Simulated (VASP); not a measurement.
The system is MnPtS3.

```
Mn Pt S
1.0
     4.59069    0.00000    0.00000
     0.00000    4.59069    0.00000
     0.00000    0.00000    4.59069
Mn Pt S
1 1 3
Direct
  0.00000 0.00000 0.00000
  0.50000 0.50000 0.50000
  0.00000 0.50000 0.50000
  0.50000 0.00000 0.50000
  0.50000 0.50000 0.00000
```

The cell was built by a generator and needn't be a form met in nature.

- Program: VASP 6.6.1
- Task: relaxation of cell and atoms
- Functional: PBEsol
- Potentials or basis: VASP PAW PBE potentials, release 64 (Mn_pv, Pt, S)
- Cutoff: 600 eV
- k mesh: 6 × 6 × 6
- Occupations: gaussian, width 0.05 eV
- Spin: collinear spin, ferromagnetic start
- Starting moments: [4.0, 0.0, 0.0, 0.0, 0.0] μB

At the start: pressure 4.0 GPa; volume 19.35 Å³/atom.

How do energy, volume and symmetry change on relaxing?

Over 3 steps the energy falls by 9.0 meV/atom and the volume is 20.10 Å³/atom (+3.9 %); space group Pm-3m (No. 221, to 0.05 Å); moment 4.34 μB per cell.

The path:
| step | energy change (eV) | largest force (eV/Å) | pressure (GPa) | volume (Å³) |
| --- | --- | --- | --- | --- |
| 1 | 0.0000 | 0.0000 | 3.99 | 96.75 |
| 2 | -0.0174 | 0.0000 | -2.70 | 103.64 |
| 3 | -0.0450 | 0.0000 | 0.00 | 100.51 |

Final structure:
```cif
data_structure
_symmetry_space_group_name_H-M 'P 1'
_symmetry_Int_Tables_number 1
_cell_length_a 4.6494
_cell_length_b 4.6494
_cell_length_c 4.6494
_cell_angle_alpha 90.000
_cell_angle_beta 90.000
_cell_angle_gamma 90.000
_cell_volume 100.51
loop_
_atom_site_label
_atom_site_type_symbol
_atom_site_fract_x
_atom_site_fract_y
_atom_site_fract_z
_atom_site_occupancy
Mn1 Mn 0.00000 0.00000 0.00000 1
Pt1 Pt 0.50000 0.50000 0.50000 1
S1 S 0.00000 0.50000 0.50000 1
S2 S 0.50000 0.00000 0.50000 1
S3 S 0.50000 0.50000 0.00000 1
```

Caveat: the PAW data sets were made with another functional, which shifts forces and pressure a little; a cell with one magnetic atom can't hold antiferromagnetic order, which such compounds often take.

Cost: the PBEsol cell relaxation behind this (5 atoms in its input) needed 3.3 min on one MPI rank of Intel Xeon 6975P-C (Granite Rapids). The command was `mpirun -np 1 vasp_std > vasp.out`. The host was shared with other jobs.

Refining the calculation:

The output of the VASP run above holds a warning:

```
Your highest band is occupied at some k-points! Unless you are
performing a calculation for an insulator or semiconductor, without
unoccupied bands, you have included TOO FEW BANDS!! Please increase
the parameter NBANDS in file INCAR to ensure that the highest band
is unoccupied at all k-points. It is always recommended to include
a few unoccupied bands to accelerate the convergence of
molecular-dynamics runs (even for insulators or semiconductors),
since the presence of unoccupied bands improves wavefunction
prediction and helps to suppress 'band-crossings'.
```

With 26 bands the highest one wasn't always empty. A run without an empty band can't tell whether further states should be occupied, and if they should, its results are off.

The run was repeated with this line in the INCAR, and nothing else changed:

```
NBANDS = 37
```

The warning no longer appears.

|  | first run | second run |
| --- | --- | --- |
| relaxed volume per atom (Å³) | 20.10 | 20.10 |
| relaxed length of the first cell vector (Å) | 4.649 | 4.650 |
| size of the cell's net moment (μB) | 4.34 | 4.34 |

Here the values hardly move, which could only be known by checking.

Both runs used VASP 6.6.1, the later one in a build with local bug fixes. The second took 8.3 min on one core of an Intel Xeon Platinum 8375C, on a shared host.
